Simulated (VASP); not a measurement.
# CdAg in VASP: single point with r2SCAN

Aim: the single point of CdAg with r2SCAN.

Program: VASP 6.6.1. These are calculated values, not measurements. Logs are shortened: lines on timing, memory, paths and dates and some standing lists are left out, and cuts for length are marked.

### Step 1. The cell of the first run

The cell holds a slab with vacuum, 4 atoms: a = 2.929 Å, b = 2.929 Å, c = 13.040 Å, α = 90.00°, β = 90.00°, γ = 109.98°.

### Step 2. Single point, r2SCAN

The input, POSCAR:

```
CdAg
1.0
    2.9293391922      0.0000000000      0.0000000000
   -1.0009291317      2.7530290547      0.0000000000
    0.0000000000      0.0000000000     13.0400250000
Cd Ag
2 2
Direct
    0.5000000000      0.5000000000      0.4100203029
    0.5000000000      0.5000000000      0.7699390914
    0.0000000000      0.0000000000      0.2300609086
    0.0000000000      0.0000000000      0.5899796971
```

The input, INCAR.step1:

```
SYSTEM = CdAg
PREC     = Accurate       ! precision mode
ENCUT    = 440            ! plane-wave cutoff, eV
ISMEAR   = -1             ! smearing method
SIGMA    = 0.02           ! smearing width, eV
LREAL    = .False.        ! projectors in reciprocal space
LASPH    = .True.         ! aspherical terms in the spheres
NELM     = 120            ! most SCF steps
LDIPOL   = .True.       
IDIPOL   = 3            
DIPOL    = 0.5 0.5 0.500
NBANDS   = 31             ! bands
GGA      = PE             ! functional
ALGO     = Normal         ! electronic algorithm
EDIFF    = 1E-5           ! SCF threshold, eV
LWAVE    = .True.         ! write WAVECAR
LCHARG   = .False.        ! write CHGCAR
GGA_COMPAT= .False.      
NELMDL   = -8
```

The input, INCAR.step2:

```
SYSTEM = CdAg
PREC     = Accurate       ! precision mode
ENCUT    = 440            ! plane-wave cutoff, eV
EDIFF    = 1E-6           ! SCF threshold, eV
ISMEAR   = -1             ! smearing method
SIGMA    = 0.02           ! smearing width, eV
LREAL    = .False.        ! projectors in reciprocal space
LASPH    = .True.         ! aspherical terms in the spheres
NELM     = 120            ! most SCF steps
ALGO     = Normal         ! electronic algorithm
ISIF     = 2              ! what is computed and relaxed
LWAVE    = .False.        ! write WAVECAR
LCHARG   = .False.        ! write CHGCAR
LDIPOL   = .True.       
IDIPOL   = 3            
DIPOL    = 0.5 0.5 0.500
METAGGA  = R2SCAN         ! meta-GGA
LMIXTAU  = .True.       
NBANDS   = 31             ! bands
ISTART   = 1            
GGA_COMPAT= .False.
```

The input, KPOINTS:

```
Automatic mesh
0
Gamma
  6 6 1
  0 0 0
```

Potentials or basis: VASP PAW PBE potentials, release 64 (Cd, Ag).

Command:

```console
cat potpaw_PBE.64/Cd/POTCAR potpaw_PBE.64/Ag/POTCAR > POTCAR
cp INCAR.step1 INCAR
mpirun -np 1 vasp_std > vasp.out
cp INCAR.step2 INCAR
mpirun -np 1 vasp_std > vasp.out
```

OUTCAR:

```text
SYSTEM = CdAg
   PREC = Accurate
   ENCUT = 440
   EDIFF = 1E-6
   ISMEAR = -1
   LREAL = .False.
   LASPH = .True.
   NELM = 120
   ISIF = 2
   METAGGA = R2SCAN
   ISTART = 1

 ion  position               nearest neighbor table
   1  0.500  0.500  0.410-   4 2.89   4 2.89   3 2.89   3 2.89   4 3.36   4 3.36   3 3.36   3 3.36

   2  0.500  0.500  0.770-   4 2.89   4 2.89   4 3.36   4 3.36
   3  0.000  0.000  0.230-   1 2.89   1 2.89   1 3.36   1 3.36
   4  0.000  0.000  0.590-   1 2.89   1 2.89   2 2.89   2 2.89   1 3.36   1 3.36   2 3.36   2 3.36

  LATTYP: Found a base centered orthorhombic cell.
 ALAT       =     3.3612400000
 B/A-ratio  =     1.4276159989
 C/A-ratio  =     3.8795280908

  Lattice vectors:

 A1 = (   2.9293391922,   0.0000000000,   0.0000000000)
 A2 = (  -1.0009291317,   2.7530290547,   0.0000000000)
 A3 = (   0.0000000000,   0.0000000000,  13.0400250000)

Analysis of symmetry for initial positions (statically):
=====================================================================
 Subroutine PRICEL returns:
 Original cell was already a primitive cell.

 Routine SETGRP: Setting up the symmetry group for a
 base centered orthorhombic supercell.

 Subroutine GETGRP returns: Found  4 space group operations
 (whereof  4 operations were pure point group operations)
 out of a pool of  8 trial point group operations.

The static configuration has the point symmetry C_2v.

Analysis of symmetry for dynamics (positions and initial velocities):
=====================================================================
 Subroutine PRICEL returns:
 Original cell was already a primitive cell.

 Routine SETGRP: Setting up the symmetry group for a
 base centered orthorhombic supercell.

 Subroutine GETGRP returns: Found  4 space group operations
 (whereof  4 operations were pure point group operations)
 out of a pool of  8 trial point group operations.

The dynamic configuration has the point symmetry C_2v.

 Subroutine INISYM returns: Found  4 space group operations
 (whereof  4 operations are pure point group operations),
 and found     1 'primitive' translations

----------------------------------------------------------------------------------------

                                     Primitive cell

  volume of cell :     105.1620

  direct lattice vectors                    reciprocal lattice vectors
     2.929339192  0.000000000  0.000000000     0.341373919  0.124114600  0.000000000
    -1.000929132  2.753029055  0.000000000     0.000000000  0.363236268  0.000000000
     0.000000000  0.000000000 13.040025000     0.000000000  0.000000000  0.076686970

  length of vectors
     2.929339192  2.929339192 13.040025000     0.363236268  0.363236268  0.076686970

  position of ions in fractional coordinates (direct lattice)
     0.500000000  0.500000000  0.410020303
     0.500000000  0.500000000  0.769939091
     0.000000000  0.000000000  0.230060909
     0.000000000  0.000000000  0.589979697

  ion indices of the primitive-cell ions
   primitive index   ion index
                 1           1
                 2           2
                 3           3
                 4           4

----------------------------------------------------------------------------------------

 KPOINTS: Automatic mesh

Automatic generation of k-mesh.
 Grid dimensions read from file:
 generate k-points for:    6    6    1

 Generating k-lattice:

  Cartesian coordinates                     Fractional coordinates (reciprocal lattice)
     0.056895653  0.020685767  0.000000000     0.166666667  0.000000000  0.000000000
     0.000000000  0.060539378  0.000000000     0.000000000  0.166666667  0.000000000
     0.000000000  0.000000000  0.076686970     0.000000000  0.000000000  1.000000000

  Length of vectors
     0.060539378  0.060539378  0.076686970

  Shift w.r.t. Gamma in fractional coordinates (k-lattice)
     0.000000000  0.000000000  0.000000000

 Subroutine IBZKPT returns following result:
 ===========================================

 Found     13 irreducible k-points:

 Following reciprocal coordinates:
            Coordinates               Weight
  0.000000  0.000000  0.000000      1.000000
  0.166667  0.000000  0.000000      4.000000
  0.333333 -0.000000  0.000000      4.000000
  0.500000 -0.000000  0.000000      2.000000
  0.166667  0.166667  0.000000      2.000000
  0.333333  0.166667  0.000000      4.000000
  0.500000  0.166667  0.000000      4.000000
 -0.333333  0.166667  0.000000      4.000000
 -0.166667  0.166667  0.000000      2.000000
  0.333333  0.333333  0.000000      2.000000
  0.500000  0.333333  0.000000      4.000000
 -0.333333  0.333333  0.000000      2.000000
  0.500000  0.500000  0.000000      1.000000
   k-points           NKPTS =     13   k-points in BZ     NKDIM =     13   number of bands    NBANDS=     31
   number of dos      NEDOS =    301   number of ions     NIONS =      4
   total plane-waves  NPLWV =  36000
   dimension x,y,z NGX =    20 NGY =   20 NGZ =   90
   dimension x,y,z NGXF=    40 NGYF=   40 NGZF=  180
   ions per type =               2   2
   NGX,Y,Z   is equivalent  to a cutoff of  11.35, 11.35, 11.47 a.u.
   NGXF,Y,Z  is equivalent  to a cutoff of  22.70, 22.70, 22.95 a.u.
 SYSTEM =  CdAg
   PREC   = accura    normal or accurate (medium, high low for compatibility)
   ISTART =      1    job   : 0-new  1-cont  2-samecut
   ICHARG =      0    charge: 1-file 2-atom 10-const
   ISPIN  =      1    spin polarized calculation?
   LNONCOLLINEAR =      F non collinear calculations
   LSORBIT =      F    spin-orbit coupling
   LASPH  =      T    aspherical Exc in radial PAW
   ENCUT  =  440.0 eV  32.34 Ry    5.69 a.u.   5.01  5.01 22.30*2*pi/ulx,y,z
   NELM   =    120;   NELMIN=  2; NELMDL=  0     # of ELM steps
   EDIFF  = 0.1E-05   stopping-criterion for ELM
   LREAL  =      F    real-space projection
   EDIFFG = 0.1E-04   stopping-criterion for IOM
   NSW    =      0    number of steps for IOM
   IBRION =     -1    ionic relax: 0-MD 1-quasi-New 2-CG
   NFREE  =      0    steps in history (QN), initial steepest desc. (CG)
   ISIF   =      2    stress and relaxation
   ISYM   =      2    0-nonsym 1-usesym 2-fastsym
   POTIM  = 0.5000    time-step for ionic-motion
   TEBEG  =    0.0;   TEEND  =   0.0 temperature during run
   PSTRESS=    0.0 pullay stress
   NELECT =      46.0000    total number of electrons
   NUPDOWN=      -1.0000    fix difference up-down
   EMIN   =  10.00;   EMAX   =-10.00  energy-range for DOS
   EFERMI =   0.00;   METHOD = LEGACY
   ISMEAR =    -1;   SIGMA  =   0.02  broadening in eV -4-tet -1-fermi 0-gaus
   EFERMI_NEDOS =   21; number of points for ismear=-14 and -15
   IALGO  =     38    algorithm
   IMIX   =      4    mixing-type and parameters
     AMIX     =   0.40;   BMIX     =  1.00
     AMIX_MAG =   1.60;   BMIX_MAG =  1.00
  volume/ion in A,a.u.               =      26.29       177.42
  Fermi-wavevector in a.u.,A,eV,Ry     =   1.242723  2.348407 21.012314  1.544361
  Thomas-Fermi vector in A             =   2.377065
   LORBIT       =      0    0 simple, 1 ext, 2 COOP (PROOUT), +10 PAW based schemes
   METAGGA = R2SCAN    functional components
   LHFCALC =     F    Hartree Fock is set to
   AEXX    =    0.0000 exact exchange contribution
   IVDW    =     0    specifies the selected vdW correction
   LEPSILON=     F    determine dielectric tensor
   LRPA    =     F    only Hartree local field effects (RPA)
 non-spin polarized calculation
  energy-cutoff  :      440.00
  volume of cell :      105.16
 maximum number of plane-waves:      2230
   NGX = 11   NGY = 11   NGZ = 45

 dipolmoment           0.000000      0.000000      0.000693 electrons x Angstroem

 number of electron      46.0000001 magnetization

 dipolmoment           0.000000      0.000000     -0.010434 electrons x Angstroem

 Free energy of the ion-electron system (eV)
  ---------------------------------------------------
  ext. energy  EPLUGINS =         0.00000000
  ---------------------------------------------------
  free energy    TOTEN  =       -82.17647845 eV

  energy without entropy =      -82.17299035  energy(sigma->0) =      -82.17473440

 E-fermi :   3.1187     XC(G=0):  -9.9520

 val. band max:        2.7396120180   @ k =   0.1667   0.1667   0.0000
 cond. band min:       3.1201103515   @ k =   0.5000   0.1667   0.0000
 fundamental gap:      0.3804983335
 Fermi energy:         3.1186979255

 k-point     1 :       0.0000    0.0000    0.0000
  band No.  band energies     occupation
      1      -7.2748      2.00000
      2      -7.2580      2.00000
      3      -7.0333      2.00000
      4      -6.9914      2.00000
      5      -6.3731      2.00000
      6      -6.3567      2.00000
[... 23 lines left out ...]
     30      15.3815      0.00000
     31      15.6945      0.00000

 k-point     2 :       0.1667    0.0000    0.0000
  band No.  band energies     occupation
      1      -7.2764      2.00000
      2      -7.0204      2.00000
      3      -6.9668      2.00000
      4      -6.7148      2.00000
      5      -6.5539      2.00000
      6      -6.3368      2.00000
[... 23 lines left out ...]
     30      13.9915      0.00000
     31      14.4982      0.00000

 k-point     3 :       0.3333   -0.0000    0.0000
  band No.  band energies     occupation
      1      -7.3784      2.00000
      2      -7.1165      2.00000
      3      -6.9426      2.00000
      4      -6.6221      2.00000
      5      -6.5407      2.00000
      6      -6.2716      2.00000
[... 23 lines left out ...]
     30       9.7283      0.00000
     31      11.2486      0.00000

 k-point     4 :       0.5000   -0.0000    0.0000
  band No.  band energies     occupation
      1      -7.4547      2.00000
      2      -7.1893      2.00000
      3      -7.1190      2.00000
      4      -6.7811      2.00000
      5      -6.4277      2.00000
      6      -6.2797      2.00000
[... 261 lines left out ...]
     30       9.3687      0.00000
     31       9.5523      0.00000

 k-point    12 :      -0.3333    0.3333    0.0000
  band No.  band energies     occupation
      1      -7.1815      2.00000
      2      -6.8810      2.00000
      3      -6.8588      2.00000
      4      -6.6254      2.00000
      5      -6.5928      2.00000
      6      -6.5087      2.00000
[... 23 lines left out ...]
     30      10.4910      0.00000
     31      11.2376      0.00000

 k-point    13 :       0.5000    0.5000    0.0000
  band No.  band energies     occupation
      1      -7.4346      2.00000
      2      -7.1199      2.00000
      3      -7.0531      2.00000
      4      -6.7631      2.00000
      5      -6.7071      2.00000
      6      -6.3876      2.00000
[... 23 lines left out ...]
     30       9.2225      0.00000
     31      10.0071      0.00000

------------------------ aborting loop because EDIFF is reached ----------------------------------------

 vacuum level on the upper side and lower side of the slab       (xc-potential included)        -2.232        -1.810

  FORCE on cell =-STRESS in cart. coord.  units (eV):
  Direction    XX          YY          ZZ          XY          YZ          ZX
  --------------------------------------------------------------------------------------
  -------------------------------------------------------------------------------------
  Total       -1.1435534     -0.9191451     -0.3599762      0.3086146      0.0000000      0.0000000
  in kB      -17.4224067    -14.0034729     -5.4843548      4.7018433      0.0000000      0.0000000
  external PRESSURE =     -12.3034115 kB  Pullay stress =       0.0000000 kB

 VOLUME and BASIS-vectors are now :
 -----------------------------------------------------------------------------
  energy-cutoff  :      440.00
  volume of cell :      105.16
      direct lattice vectors                 reciprocal lattice vectors
     2.929339192  0.000000000  0.000000000     0.341373919  0.124114600  0.000000000
    -1.000929132  2.753029055  0.000000000     0.000000000  0.363236268  0.000000000
     0.000000000  0.000000000 13.040025000     0.000000000  0.000000000  0.076686970

 POSITION                                       TOTAL-FORCE (eV/Angst)
 -----------------------------------------------------------------------------------
      0.96421      1.37651      5.34668         0.000000      0.000000     -0.040532
      0.96421      1.37651     10.04003         0.000000      0.000000      0.070473
      0.00000      0.00000      3.00000        -0.000000      0.000000      0.125844
      0.00000      0.00000      7.69335        -0.000000      0.000000     -0.155786
 -----------------------------------------------------------------------------------
    total drift:                                0.000000      0.000000     -0.003963

  FREE ENERGIE OF THE ION-ELECTRON SYSTEM (eV)
  ---------------------------------------------------
  free  energy   TOTEN  =       -82.1764784451 eV

  energy  without entropy=      -82.1729903504  energy(sigma->0) =      -82.17473440

 vacuum level on the upper side and lower side of the slab         4.726         5.159
```

Run time: 2.9 min. Hardware: 1 thread of Intel Xeon 8481C, shared host; peak memory 0.2 GiB.

What came out:

- Free energy: -82.1765 eV
- Largest force: 0.156 eV/Å
- Band gap on the k mesh: zero (bands 23 and 24 overlap by 3.63 eV)

Forces in eV/Å, atoms in the order of the input:
```
Cd   0.000  0.000 -0.041
Cd   0.000  0.000  0.070
Ag   0.000  0.000  0.126
Ag   0.000  0.000 -0.156
```

Levels at points of the mesh, in eV from the Fermi level:
```
           k point  band 19  band 20  band 21  band 22  band 23  band 24  band 25  band 26  band 27  band 28
(0.00, 0.00, 0.00)    -4.63    -4.55    -4.30    -4.27    -4.12    -2.14    -0.79     4.22     4.43    10.36
(0.50, 0.00, 0.00)    -4.24    -3.84    -2.28    -1.79    -1.41    -0.81     0.75     2.42     3.29     3.91
(0.50, 0.50, 0.00)    -3.80    -3.40    -1.28     0.14     1.08     1.49     2.47     3.54     4.27     5.21
```

Caveat: the k points lie up to 0.38 Å⁻¹ apart, too coarse for converged energies and pressures of a metal; the PAW data sets were made with another functional, which shifts forces and pressure a little.

The gap in the log of VASP goes by the Fermi energy; the results here count the filled bands.

A second look at the settings:

The output of the VASP run above holds a warning:

```
The minimum charge density times volume of the cell along the axis
of the dipole correction is larger 1E-1, which could mean that your
workfunction is not accurate as there is no field free region in
your cell. Please consider either increasing the size of your cell
along the dipole correction (vacuum dimension) or perhaps
increasing the precision of your calculation.
```

The vacuum is too thin. The density hasn't died away where the dipole correction puts its step in the potential, so the correction isn't reliable.

The run was repeated with 8 Å more vacuum around the slab, and nothing else changed.

The warning no longer appears.

|  | first run | second run |
| --- | --- | --- |
| dipole moment along the normal (e·Å) | -0.010 | -0.010 |
| energy per atom, σ → 0 (eV) | -20.5437 | -20.5470 |
| largest force on an atom (eV/Å) | 0.156 | 0.153 |

With the change the energy per atom falls by 0.0033 eV. As far as this setting goes, the second run's values are the better ones. The other settings are as before, and weren't tested.

Both runs used VASP 6.6.1, the later one in a build with local bug fixes that don't change this comparison. The second took 146 s on one core of an Intel Xeon 6975P-C, on a shared host.
